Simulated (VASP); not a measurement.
# Si4Se3 (P-43m) in VASP: notebook, part 2 of 2

VASP 6.6.1. The steps go on from the part before.

## Step 3: Relaxation of cell and atoms, PBE

This run uses another cell than the first one, of 22.12 Å³/atom.

INCAR

```
SYSTEM = Si4Se3
  PREC = Accurate
  ENCUT = 500
  EDIFF = 1E-7
  ISMEAR = 0
  SIGMA = 0.2
  LREAL = .FALSE.
  LASPH = .TRUE.
  NELM = 120
  ALGO = Normal
  ISIF = 3
  LWAVE = .FALSE.
  LCHARG = .FALSE.
  GGA = PE
  IBRION = 2
  NSW = 36
  EDIFFG = -0.08
  GGA_COMPAT = .FALSE.
  NELMIN = 4
```

KPOINTS

```
regular mesh
0
G
  3 3 3
  0 0 0
```

POSCAR

```
Si4Se3
1.0
    5.3700602600      0.0000000000      0.0000000000
    0.0000000000      5.3700602600      0.0000000000
    0.0000000000      0.0000000000      5.3700602600
Si Se
4 3
Direct
    0.7206873300      0.7206873300      0.7206873300
    0.2793126700      0.2793126700      0.7206873300
    0.2793126700      0.7206873300      0.2793126700
    0.7206873300      0.2793126700      0.2793126700
    0.0000000000      0.0000000000      0.5000000000
    0.5000000000      0.0000000000      0.0000000000
    0.0000000000      0.5000000000      0.0000000000
```

Potentials or basis: VASP PAW PBE potentials, release 64 (Si, Se).

Started as:

```sh
$ cat potpaw_PBE.64/Si/POTCAR potpaw_PBE.64/Se/POTCAR > POTCAR
$ mpirun -np 1 vasp_std > vasp.out
```

OUTCAR:

```text
SYSTEM = Si4Se3
   PREC = Accurate
   ENCUT = 500
   EDIFF = 1E-7
   ISMEAR = 0
   LREAL = .FALSE.
   LASPH = .TRUE.
   NELM = 120
   ISIF = 3
   GGA = PE
   IBRION = 2
   NSW = 36
   EDIFFG = -0.08
   NELMIN = 4

 ion  position               nearest neighbor table
   1  0.721  0.721  0.721-   5 2.43   6 2.43   7 2.43
   2  0.279  0.279  0.721-   5 2.43   6 2.43   7 2.43
   3  0.279  0.721  0.279-   5 2.43   6 2.43   7 2.43
   4  0.721  0.279  0.279-   5 2.43   6 2.43   7 2.43
   5  0.000  0.000  0.500-   1 2.43   2 2.43   3 2.43   4 2.43
   6  0.500  0.000  0.000-   1 2.43   2 2.43   3 2.43   4 2.43
   7  0.000  0.500  0.000-   1 2.43   2 2.43   3 2.43   4 2.43

  LATTYP: Found a simple cubic cell.
 ALAT       =     5.3700602600

  Lattice vectors:

 A1 = (   5.3700602600,   0.0000000000,   0.0000000000)
 A2 = (   0.0000000000,   5.3700602600,   0.0000000000)
 A3 = (   0.0000000000,   0.0000000000,   5.3700602600)

Analysis of symmetry for initial positions (statically):
=====================================================================
 Subroutine PRICEL returns:
 Original cell was already a primitive cell.

 Routine SETGRP: Setting up the symmetry group for a
 simple cubic supercell.

 Subroutine GETGRP returns: Found 24 space group operations
 (whereof 24 operations were pure point group operations)
 out of a pool of 48 trial point group operations.

The static configuration has the point symmetry T_d .

Analysis of symmetry for dynamics (positions and initial velocities):
=====================================================================
 Subroutine PRICEL returns:
 Original cell was already a primitive cell.

 Routine SETGRP: Setting up the symmetry group for a
 simple cubic supercell.

 Subroutine GETGRP returns: Found 24 space group operations
 (whereof 24 operations were pure point group operations)
 out of a pool of 48 trial point group operations.
[... 100 lines left out ...]
   PSTRESS=    0.0 pullay stress
   NELECT =      34.0000    total number of electrons
   NUPDOWN=      -1.0000    fix difference up-down
   EMIN   =  10.00;   EMAX   =-10.00  energy-range for DOS
   EFERMI =   0.00;   METHOD = LEGACY
   ISMEAR =     0;   SIGMA  =   0.20  broadening in eV -4-tet -1-fermi 0-gaus
   EFERMI_NEDOS =   21; number of points for ismear=-14 and -15
   IALGO  =     38    algorithm
   IMIX   =      4    mixing-type and parameters
     AMIX     =   0.40;   BMIX     =  1.00
     AMIX_MAG =   1.60;   BMIX_MAG =  1.00
  volume/ion in A,a.u.               =      22.12       149.29
  Fermi-wavevector in a.u.,A,eV,Ry     =   0.987617  1.866326 13.270956  0.975388
  Thomas-Fermi vector in A             =   2.119084
   LORBIT       =      0    0 simple, 1 ext, 2 COOP (PROOUT), +10 PAW based schemes
   GGA     = PE    functional components
   LHFCALC =     F    Hartree Fock is set to
   AEXX    =    0.0000 exact exchange contribution
   IVDW    =     0    specifies the selected vdW correction
   LEPSILON=     F    determine dielectric tensor
   LRPA    =     F    only Hartree local field effects (RPA)
 conjugate gradient relaxation of ions
 non-spin polarized calculation
 Gauss-broadening in eV      SIGMA  =   0.20
  energy-cutoff  :      500.00
  volume of cell :      154.86
 maximum number of plane-waves:      3944
 NGX is ok and might be reduce to    40
   NGX = 19   NGY = 19   NGZ = 19

--------------------------------------- Ionic step        1  -------------------------------------------

 number of electron      33.9999996 magnetization

 Free energy of the ion-electron system (eV)
  ---------------------------------------------------
  ext. energy  EPLUGINS =         0.00000000
  ---------------------------------------------------
  free energy    TOTEN  =       -28.63356590 eV

  energy without entropy =      -28.54469946  energy(sigma->0) =      -28.58913268

------------------------ aborting loop because EDIFF is reached ----------------------------------------

  FORCE on cell =-STRESS in cart. coord.  units (eV):
  Direction    XX          YY          ZZ          XY          YZ          ZX
  --------------------------------------------------------------------------------------
  -------------------------------------------------------------------------------------
  Total        6.5926499      6.5926499      6.5926499      0.0000000      0.0000000     -0.0000000
  in kB       68.2076551     68.2076551     68.2076551      0.0000000      0.0000000     -0.0000000
  external PRESSURE =      68.2076551 kB  Pullay stress =       0.0000000 kB
[... 313 lines left out ...]
     20       9.1464      0.00000
     21       9.1464      0.00000

[... ionic steps 4 to 10 ...]

--------------------------------------- Ionic step       11  -------------------------------------------

 number of electron      33.9999999 magnetization

------------------------ aborting loop because EDIFF is reached ----------------------------------------
[... 77 lines left out ...]
--------------------------------------- Ionic step       13  -------------------------------------------

 number of electron      34.0000004 magnetization

 Free energy of the ion-electron system (eV)
  ---------------------------------------------------
  ext. energy  EPLUGINS =         0.00000000
  ---------------------------------------------------
  free energy    TOTEN  =       -31.06368014 eV

  energy without entropy =      -30.91960377  energy(sigma->0) =      -30.99164196

 E-fermi :   6.2464     XC(G=0):  -9.9528

 val. band max:        6.2193813503   @ k =   0.3333   0.3333   0.0000
 cond. band min:       6.2794086695   @ k =   0.3333   0.3333   0.3333
 fundamental gap:      0.0600273192
 Fermi energy:         6.2464294151
[... 128 lines left out ...]
  FREE ENERGIE OF THE ION-ELECTRON SYSTEM (eV)
  ---------------------------------------------------
  free  energy   TOTEN  =       -31.0636801440 eV

  energy  without entropy=      -30.9196037750  energy(sigma->0) =      -30.99164196

 reached required accuracy - stopping structural energy minimisation
```

OSZICAR:

```text
N       E                     dE             d eps       ncg     rms          rms(c)
DAV:   1     0.140072478364E+03    0.14007E+03   -0.13610E+04   168   0.132E+03
DAV:   2    -0.142820275725E+02   -0.15435E+03   -0.15009E+03   212   0.193E+02
DAV:   3    -0.284504230424E+02   -0.14168E+02   -0.13819E+02   203   0.588E+01
[... 159 lines left out ...]
DAV:   6    -0.310636792582E+02   -0.71244E-06   -0.12739E-05   198   0.195E-02    0.161E-02
DAV:   7    -0.310636804298E+02   -0.11716E-05   -0.35264E-06   191   0.113E-02    0.295E-03
DAV:   8    -0.310636802537E+02    0.17603E-06   -0.21401E-07   143   0.277E-03    0.101E-03
DAV:   9    -0.310636801356E+02    0.11819E-06   -0.50973E-08   109   0.121E-03    0.225E-04
DAV:  10    -0.310636801440E+02   -0.84792E-08   -0.10445E-08    94   0.613E-04
  13 F= -.31063680E+02 E0= -.30991642E+02  d E =-.430972E-05
```

It took 5 min on 1 thread of Intel Xeon 8259CL, shared host; peak memory 0.24 GiB.

Results:

- Free energy: -31.0637 eV
- Relaxed volume: 19.90 Å³/atom
- Relaxed cell: a = 5.183 Å, b = 5.183 Å, c = 5.183 Å, α = 90.00°, β = 90.00°, γ = 90.00°
- Space group after relaxing (to 0.1 Å): P-43m (No. 215)
- Pressure after relaxing: 0.6 GPa
- Largest force after relaxing: 0.080 eV/Å

Forces on the atoms (eV/Å):
```
Si  -0.046 -0.046 -0.046
Si   0.046  0.046 -0.046
Si   0.046 -0.046  0.046
Si  -0.046  0.046  0.046
Se   0.000  0.000  0.000
Se   0.000  0.000  0.000
Se   0.000  0.000  0.000
```

Final structure:
```
Si Se
1.0
     5.18347    0.00000    0.00000
     0.00000    5.18347    0.00000
     0.00000    0.00000    5.18347
Si Se
4 3
Direct
  0.67586 0.67586 0.67586
  0.32414 0.32414 0.67586
  0.32414 0.67586 0.32414
  0.67586 0.32414 0.32414
  0.00000 0.00000 0.50000
  0.50000 0.00000 0.00000
  0.00000 0.50000 0.00000
```

Levels at points of the mesh, in eV from the Fermi level:
| k point | band 15 | band 16 | band 17 | band 18 | band 19 | band 20 |
| --- | --- | --- | --- | --- | --- | --- |
| (0.00, 0.00, 0.00) | -1.81 | -0.60 | -0.60 | -0.60 | -0.30 | -0.30 |

Caveat: the k points lie up to 0.40 Å⁻¹ apart in the final cell; the highest band isn't always empty, so the run may have too few bands; the relaxation stopped at a loose force limit of 0.08 eV/Å, so its end isn't a converged minimum.

Refining the calculation:

There is a warning in the output of one of the VASP runs behind these results (Si4Se3, PBE, 3×3×3 mesh):

```
Your highest band is occupied at some k-points! Unless you are
performing a calculation for an insulator or semiconductor, without
unoccupied bands, you have included TOO FEW BANDS!! Please increase
the parameter NBANDS in file INCAR to ensure that the highest band
is unoccupied at all k-points. It is always recommended to include
a few unoccupied bands to accelerate the convergence of
molecular-dynamics runs (even for insulators or semiconductors),
since the presence of unoccupied bands improves wavefunction
prediction and helps to suppress 'band-crossings'.
```

With 21 bands the highest one wasn't always empty. A run without an empty band can't tell whether further states should be occupied, and if they should, its results are off.

The run was repeated with this line in the INCAR, and nothing else changed:

```
NBANDS = 30
```

The warning no longer appears.

|  | first run | second run |
| --- | --- | --- |
| energy per atom, σ → 0 (eV) | -4.4274 | -4.4282 |
| relaxed volume per atom (Å³) | 19.90 | 20.30 |
| relaxed length of the first cell vector (Å) | 5.183 | 5.219 |

With the change the relaxed volume per atom grows by 0.40 Å³ (2.0 %). A relaxation stops anywhere within its force threshold, so in a soft cell part of that change may come from there. As far as this setting goes, the second run's values are the better ones. The other settings and the input cell are as before, and weren't tested.

Both runs used VASP 6.6.1, the later one in a build with local bug fixes that don't change this comparison. The second took 144 s on one core of an Intel Xeon 6975P-C, on a shared host.
